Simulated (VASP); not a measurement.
Here is a VASP 6.6.1 calculation.

Contents of INCAR:

```
SYSTEM = SbW2
  PREC = Accurate
  ENCUT = 600
  EDIFF = 1E-6
  ISMEAR = -1
  SIGMA = 0.05
  LREAL = .False.
  LASPH = .True.
  NELM = 100
  ALGO = Fast
  ISIF = 3
  LWAVE = .False.
  LCHARG = .False.
  GGA = B5
  ALDAX = 1.0
  AGGAX = 1.0
  AGGAC = 1.0
  ALDAC = 0.0
  IBRION = 2
  NSW = 60
  EDIFFG = -0.02
```

KPOINTS

```
regular mesh
0
Gamma
  7 7 7
  0 0 0
```

File POSCAR:

```
SbW2
1.0
    0.0000000000      3.1330100000      3.1330100000
    3.1330100000      0.0000000000      3.1330100000
    3.1330100000      3.1330100000      0.0000000000
Sb W
1 2
Direct
    0.5000000000      0.5000000000      0.5000000000
    0.2500000000      0.2500000000      0.2500000000
    0.7500000000      0.7500000000      0.7500000000
```

Potentials or basis: VASP PAW PBE potentials, recommended.

Launch:

```sh
$ cat potpaw_PBE.64/Sb/POTCAR potpaw_PBE.64/W_sv/POTCAR > POTCAR
$ mpirun -np 1 vasp_std > vasp.out
```

(1) Predict the energy gained by relaxing.

(2) What does it give for the relaxed volume?

(3) Estimate the space group after relaxing.

(4) Estimate the relaxed cell.

Answers

(1) 25.7 meV/atom.

(2) 21.55 Å³/atom.

(3) Fm-3m (No. 225).

(4) a = 4.505 Å, b = 4.505 Å, c = 4.505 Å, α = 60.00°, β = 60.00°, γ = 60.00°.

Caveat: the potentials were made for another functional, which shifts forces and pressure.

The BLYP cell relaxation behind this (3 atoms in its input) took 1.8 min on one MPI rank of Intel Xeon 6975P-C (Granite Rapids). The host was shared with other jobs.

Follow-up:

The output of the VASP run above holds a warning:

```
Your highest band is occupied at some k-points! Unless you are
performing a calculation for an insulator or semiconductor, without
unoccupied bands, you have included TOO FEW BANDS!! Please increase
the parameter NBANDS in file INCAR to ensure that the highest band
is unoccupied at all k-points. It is always recommended to include
a few unoccupied bands to accelerate the convergence of
molecular-dynamics runs (even for insulators or semiconductors),
since the presence of unoccupied bands improves wavefunction
prediction and helps to suppress 'band-crossings'.
```

With 20 bands the highest one wasn't always empty. A run without an empty band can't tell whether further states should be occupied, and if they should, its results are off.

So the calculation was run again with this line in the INCAR, and nothing else changed:

```
NBANDS = 28
```

The warning no longer appears.

|  | first run | second run |
| --- | --- | --- |
| relaxed volume per atom (Å³) | 21.55 | 21.55 |
| relaxed length of the first cell vector (Å) | 4.505 | 4.505 |

Here the values hardly move, which could only be known by checking.

Both runs used VASP 6.6.1, the later one in a build with local bug fixes that don't change this comparison. The second took 119 s on one core of an Intel Xeon 6975P-C, on a shared host.
